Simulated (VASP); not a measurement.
# Eu3Ag (Pm-3m) in VASP: single point with LDA

Aim: the single point of Eu3Ag with LDA.

All numbers are computed with VASP 6.6.1; they aren't measurements. Logs are shortened: lines on timing, memory, paths and dates and some standing lists are left out, and cuts for length are marked.

## Step 1: The cell of the first run

The structure is cubic, space group Pm-3m (No. 221). The conventional cell has a = 5.104 Å, b = 5.104 Å, c = 5.104 Å, α = 90.00°, β = 90.00°, γ = 90.00°. Eu (site symmetry 4/mmm) has 8 Eu at 3.61 Å and 4 Ag at 3.61 Å within 4.7 Å. Within 4.7 Å of Ag (site symmetry m-3m) lie 12 Eu at 3.61 Å.

## Step 2: Single point, LDA, collinear spin, ferromagnetic start

File INCAR:

```
PREC = Accurate ; ENCUT = 520
EDIFF = 1E-6 ; ISMEAR = -1
SIGMA = 0.08 ; LREAL = False
LASPH = True ; NELM = 150
ALGO = Normal ; ISIF = 2
LWAVE = False ; LCHARG = False
ISPIN = 2 ; MAGMOM = 7 7 7 0
LORBIT = 11 ; LMAXMIX = 6
GGA = CA ; NBANDS = 43
```

File KPOINTS:

```
regular mesh
0
Gamma
  6 6 6
```

File POSCAR:

```
Eu3Ag
1.0
    5.1037380000      0.0000000000      0.0000000000
    0.0000000000      5.1037380000      0.0000000000
    0.0000000000      0.0000000000      5.1037380000
Eu Ag
3 1
Direct
    0.0000000000      0.5000000000      0.5000000000
    0.5000000000      0.0000000000      0.5000000000
    0.5000000000      0.5000000000      0.0000000000
    0.0000000000      0.0000000000      0.0000000000
```

Potentials or basis: VASP PAW PBE potentials, release 64 (Eu, Ag).

On the command line:

```sh
$ cat potpaw_PBE.64/Eu/POTCAR potpaw_PBE.64/Ag/POTCAR > POTCAR
$ mpirun -np 1 vasp_std > vasp.out
```

OUTCAR:

```text
PREC = Accurate
   ENCUT = 520
   EDIFF = 1E-6
   ISMEAR = -1
   LREAL = False
   LASPH = True
   NELM = 150
   ISIF = 2
   ISPIN = 2
   LORBIT = 11
   GGA = CA

 ion  position               nearest neighbor table
   1  0.000  0.500  0.500-
   2  0.500  0.000  0.500-
   3  0.500  0.500  0.000-
   4  0.000  0.000  0.000-

  LATTYP: Found a simple cubic cell.
 ALAT       =     5.1037380000

  Lattice vectors:

 A1 = (   5.1037380000,   0.0000000000,   0.0000000000)
 A2 = (   0.0000000000,   5.1037380000,   0.0000000000)
 A3 = (   0.0000000000,   0.0000000000,   5.1037380000)

Analysis of symmetry for initial positions (statically):
=====================================================================
 Subroutine PRICEL returns:
 Original cell was already a primitive cell.

 Routine SETGRP: Setting up the symmetry group for a
 simple cubic supercell.

 Subroutine GETGRP returns: Found 48 space group operations
 (whereof 48 operations were pure point group operations)
 out of a pool of 48 trial point group operations.

The static configuration has the point symmetry O_h .

Analysis of symmetry for dynamics (positions and initial velocities):
=====================================================================
 Subroutine PRICEL returns:
 Original cell was already a primitive cell.

 Routine SETGRP: Setting up the symmetry group for a
 simple cubic supercell.

 Subroutine GETGRP returns: Found 48 space group operations
 (whereof 48 operations were pure point group operations)
 out of a pool of 48 trial point group operations.

The dynamic configuration has the point symmetry O_h .

Analysis of structural, dynamic, and magnetic symmetry:
=====================================================================
 Subroutine PRICEL returns:
 Original cell was already a primitive cell.

 Routine SETGRP: Setting up the symmetry group for a
 simple cubic supercell.

 Subroutine GETGRP returns: Found 48 space group operations
 (whereof 48 operations were pure point group operations)
 out of a pool of 48 trial point group operations.

The overall configuration has the point symmetry O_h .

 Subroutine INISYM returns: Found 48 space group operations
 (whereof 48 operations are pure point group operations),
 and found     1 'primitive' translations

----------------------------------------------------------------------------------------

                                     Primitive cell

  volume of cell :     132.9429

  direct lattice vectors                    reciprocal lattice vectors
     5.103738000  0.000000000  0.000000000     0.195934823  0.000000000  0.000000000
     0.000000000  5.103738000  0.000000000     0.000000000  0.195934823  0.000000000
     0.000000000  0.000000000  5.103738000     0.000000000  0.000000000  0.195934823

  length of vectors
     5.103738000  5.103738000  5.103738000     0.195934823  0.195934823  0.195934823

  position of ions in fractional coordinates (direct lattice)
     0.000000000  0.500000000  0.500000000
     0.500000000  0.000000000  0.500000000
     0.500000000  0.500000000  0.000000000
     0.000000000  0.000000000  0.000000000

  ion indices of the primitive-cell ions
   primitive index   ion index
                 1           1
                 2           2
                 3           3
                 4           4

----------------------------------------------------------------------------------------

 KPOINTS: regular mesh

Automatic generation of k-mesh.
 Grid dimensions read from file:
 generate k-points for:    6    6    6

 Generating k-lattice:

  Cartesian coordinates                     Fractional coordinates (reciprocal lattice)
     0.032655804  0.000000000  0.000000000     0.166666667  0.000000000  0.000000000
     0.000000000  0.032655804  0.000000000     0.000000000  0.166666667  0.000000000
     0.000000000  0.000000000  0.032655804     0.000000000  0.000000000  0.166666667

  Length of vectors
     0.032655804  0.032655804  0.032655804

  Shift w.r.t. Gamma in fractional coordinates (k-lattice)
     0.000000000  0.000000000  0.000000000

 Subroutine IBZKPT returns following result:
 ===========================================

 Found     20 irreducible k-points:

 Following reciprocal coordinates:
            Coordinates               Weight
  0.000000  0.000000  0.000000      1.000000
  0.166667  0.000000  0.000000      6.000000
  0.333333  0.000000  0.000000      6.000000
  0.500000  0.000000  0.000000      3.000000
  0.166667  0.166667  0.000000     12.000000
  0.333333  0.166667  0.000000     24.000000
[... 12 lines left out ...]
  0.500000  0.500000  0.333333      6.000000
  0.500000  0.500000  0.500000      1.000000
   k-points           NKPTS =     20   k-points in BZ     NKDIM =     20   number of bands    NBANDS=     43
   number of dos      NEDOS =    301   number of ions     NIONS =      4
   total plane-waves  NPLWV =  64000
   dimension x,y,z NGX =    40 NGY =   40 NGZ =   40
   dimension x,y,z NGXF=    80 NGYF=   80 NGZF=   80
   ions per type =               3   1
   NGX,Y,Z   is equivalent  to a cutoff of  13.03, 13.03, 13.03 a.u.
   NGXF,Y,Z  is equivalent  to a cutoff of  26.06, 26.06, 26.06 a.u.
 SYSTEM =  unknown system
   PREC   = accura    normal or accurate (medium, high low for compatibility)
   ISTART =      0    job   : 0-new  1-cont  2-samecut
   ICHARG =      2    charge: 1-file 2-atom 10-const
   ISPIN  =      2    spin polarized calculation?
   LNONCOLLINEAR =      F non collinear calculations
   LSORBIT =      F    spin-orbit coupling
   LASPH  =      T    aspherical Exc in radial PAW
   ENCUT  =  520.0 eV  38.22 Ry    6.18 a.u.   9.49  9.49  9.49*2*pi/ulx,y,z
   NELM   =    150;   NELMIN=  2; NELMDL= -5     # of ELM steps
   EDIFF  = 0.1E-05   stopping-criterion for ELM
   LREAL  =      F    real-space projection
   EDIFFG = 0.1E-04   stopping-criterion for IOM
   NSW    =      0    number of steps for IOM
   IBRION =     -1    ionic relax: 0-MD 1-quasi-New 2-CG
   NFREE  =      0    steps in history (QN), initial steepest desc. (CG)
   ISIF   =      2    stress and relaxation
   ISYM   =      2    0-nonsym 1-usesym 2-fastsym
   POTIM  = 0.5000    time-step for ionic-motion
   TEBEG  =    0.0;   TEEND  =   0.0 temperature during run
   PSTRESS=    0.0 pullay stress
   NELECT =      62.0000    total number of electrons
   NUPDOWN=      -1.0000    fix difference up-down
   EMIN   =  10.00;   EMAX   =-10.00  energy-range for DOS
   EFERMI =   0.00;   METHOD = LEGACY
   ISMEAR =    -1;   SIGMA  =   0.08  broadening in eV -4-tet -1-fermi 0-gaus
   EFERMI_NEDOS =   21; number of points for ismear=-14 and -15
   IALGO  =     38    algorithm
   IMIX   =      4    mixing-type and parameters
     AMIX     =   0.40;   BMIX     =  1.00
     AMIX_MAG =   1.60;   BMIX_MAG =  1.00
  volume/ion in A,a.u.               =      33.24       224.29
  Fermi-wavevector in a.u.,A,eV,Ry     =   1.269552  2.399105 21.929343  1.611761
  Thomas-Fermi vector in A             =   2.402587
   LORBIT       =     11    0 simple, 1 ext, 2 COOP (PROOUT), +10 PAW based schemes
   GGA     = CA    functional components
   LHFCALC =     F    Hartree Fock is set to
   AEXX    =    0.0000 exact exchange contribution
   IVDW    =     0    specifies the selected vdW correction
   LEPSILON=     F    determine dielectric tensor
   LRPA    =     F    only Hartree local field effects (RPA)
 spin polarized calculation
  energy-cutoff  :      520.00
  volume of cell :      132.94
 maximum number of plane-waves:      3695
 NGX is ok and might be reduce to    40
   NGX = 19   NGY = 19   NGZ = 19

 number of electron      62.0000021 magnetization      22.1532762

 Free energy of the ion-electron system (eV)
  ---------------------------------------------------
  ext. energy  EPLUGINS =         0.00000000
  ---------------------------------------------------
  free energy    TOTEN  =       -38.06321838 eV

  energy without entropy =      -37.94655847  energy(sigma->0) =      -38.00488843

 E-fermi :   2.8497     XC(G=0):  -9.8837

 val. band max:        2.8139346844   @ k =   0.3333   0.1667   0.0000
 cond. band min:       2.8505346955   @ k =   0.3333   0.3333   0.0000
 fundamental gap:      0.0366000112
 Fermi energy:         2.8496893986

 spin component 1

 k-point     1 :       0.0000    0.0000    0.0000
  band No.  band energies     occupation
      1     -38.5260      1.00000
      2     -38.4339      1.00000
      3     -38.4339      1.00000
      4     -17.7371      1.00000
      5     -17.7371      1.00000
      6     -17.7371      1.00000
[... 35 lines left out ...]
     42       2.6820      0.89058
     43       2.6833      0.88892
[... 832 lines left out ...]
      2     -38.4641      1.00000
      3     -38.4641      1.00000
      4     -17.9814      1.00000
      5     -17.6581      1.00000
      6     -17.6581      1.00000
[... 35 lines left out ...]
     42       2.5077      0.98628
     43       3.6058      0.00008
 Fermi energy:         2.8496893986

 spin component 2

 k-point     1 :       0.0000    0.0000    0.0000
  band No.  band energies     occupation
      1     -35.6820      1.00000
      2     -35.5692      1.00000
      3     -35.5692      1.00000
      4     -15.6274      1.00000
      5     -15.6274      1.00000
      6     -15.6274      1.00000
[... 35 lines left out ...]
     42       6.8725      0.00000
     43       6.9472      0.00000
[... 833 lines left out ...]
      3     -35.6061      1.00000
      4     -15.9065      1.00000
      5     -15.5508      1.00000
      6     -15.5508      1.00000
[... 35 lines left out ...]
     42       6.9375      0.00000
     43       6.9406      0.00000

------------------------ aborting loop because EDIFF is reached ----------------------------------------

  FORCE on cell =-STRESS in cart. coord.  units (eV):
  Direction    XX          YY          ZZ          XY          YZ          ZX
  --------------------------------------------------------------------------------------
  -------------------------------------------------------------------------------------
  Total       -3.4803766     -3.4803766     -3.4803766      0.0000000      0.0000000     -0.0000000
  in kB      -41.9441795    -41.9441795    -41.9441795      0.0000000      0.0000000     -0.0000000
  external PRESSURE =     -41.9441795 kB  Pullay stress =       0.0000000 kB

 VOLUME and BASIS-vectors are now :
 -----------------------------------------------------------------------------
  energy-cutoff  :      520.00
  volume of cell :      132.94
      direct lattice vectors                 reciprocal lattice vectors
     5.103738000  0.000000000  0.000000000     0.195934823  0.000000000  0.000000000
     0.000000000  5.103738000  0.000000000     0.000000000  0.195934823  0.000000000
     0.000000000  0.000000000  5.103738000     0.000000000  0.000000000  0.195934823

 POSITION                                       TOTAL-FORCE (eV/Angst)
 -----------------------------------------------------------------------------------
      0.00000      2.55187      2.55187         0.000000      0.000000      0.000000
      2.55187      0.00000      2.55187         0.000000      0.000000      0.000000
      2.55187      2.55187      0.00000         0.000000      0.000000      0.000000
      0.00000      0.00000      0.00000         0.000000      0.000000      0.000000
 -----------------------------------------------------------------------------------
    total drift:                                0.000000     -0.000000     -0.000000

  FREE ENERGIE OF THE ION-ELECTRON SYSTEM (eV)
  ---------------------------------------------------
  free  energy   TOTEN  =       -38.0632183801 eV

  energy  without entropy=      -37.9465584741  energy(sigma->0) =      -38.00488843

 total charge

# of ion       s       p       d       f       tot
--------------------------------------------------
    1        2.079   5.649   0.362   6.613  14.703
    2        2.079   5.649   0.362   6.613  14.703
    3        2.079   5.649   0.362   6.613  14.703
    4        0.493   0.189   9.087   0.000   9.769
--------------------------------------------------
tot          6.729  17.137  10.174  19.838  53.878

 magnetization (x)

# of ion       s       p       d       f       tot
--------------------------------------------------
    1        0.007  -0.069   0.184   6.606   6.729
    2        0.007  -0.069   0.184   6.606   6.729
    3        0.007  -0.069   0.184   6.606   6.729
    4       -0.018   0.042   0.007   0.000   0.031
--------------------------------------------------
tot          0.003  -0.164   0.559  19.818  20.216
```

Run time: 13 min. Hardware: 1 thread of Intel Xeon Platinum 8488C (Sapphire Rapids), shared host; peak memory 0.33 GiB.

Results:

```yaml
Free_energy: -38.0632 eV
Pressure: -4.2 GPa
Net_moment: 22.15 μB per cell
Site_moments: Eu +6.73; Ag +0.03 μB
Valence_electrons_inside_the_program's_atomic_spheres: Eu 14.70; Ag 9.77
```

Caveat: the highest band isn't always empty, so the run may have too few bands; the cell stands under tension; the PAW data sets were made with another functional, which shifts forces and pressure a little; spin-orbit coupling is left out, which moves the levels of the heavy elements; semilocal functionals describe open f shells poorly, which spoils levels, moments and volumes. The state reached can hang on the start; a lower one may exist.

Refining the calculation:

There is a warning in the output of the VASP run above:

```
Your highest band is occupied at some k-points! Unless you are
performing a calculation for an insulator or semiconductor, without
unoccupied bands, you have included TOO FEW BANDS!! Please increase
the parameter NBANDS in file INCAR to ensure that the highest band
is unoccupied at all k-points. It is always recommended to include
a few unoccupied bands to accelerate the convergence of
molecular-dynamics runs (even for insulators or semiconductors),
since the presence of unoccupied bands improves wavefunction
prediction and helps to suppress 'band-crossings'.
```

With 43 bands the highest one wasn't always empty. A run without an empty band can't tell whether further states should be occupied, and if they should, its results are off.

So the calculation was run again with this line in the INCAR, and nothing else changed:

```
NBANDS = 61
```

The warning no longer appears.

|  | first run | second run |
| --- | --- | --- |
| energy per atom, σ → 0 (eV) | -9.5012 | -9.5013 |
| pressure (GPa) | -4.19 | -4.19 |
| size of the cell's net moment (μB) | 22.15 | 22.20 |

With the change the net moment rises by 0.05 μB. As far as this setting goes, the second run's values are the better ones. The other settings and the input cell are as before, and weren't tested.

Both runs used VASP 6.6.1, the later one in a build with local bug fixes that don't change this comparison. The second took 8.5 min on one core of an Intel Xeon Platinum 8375C, on a shared host.
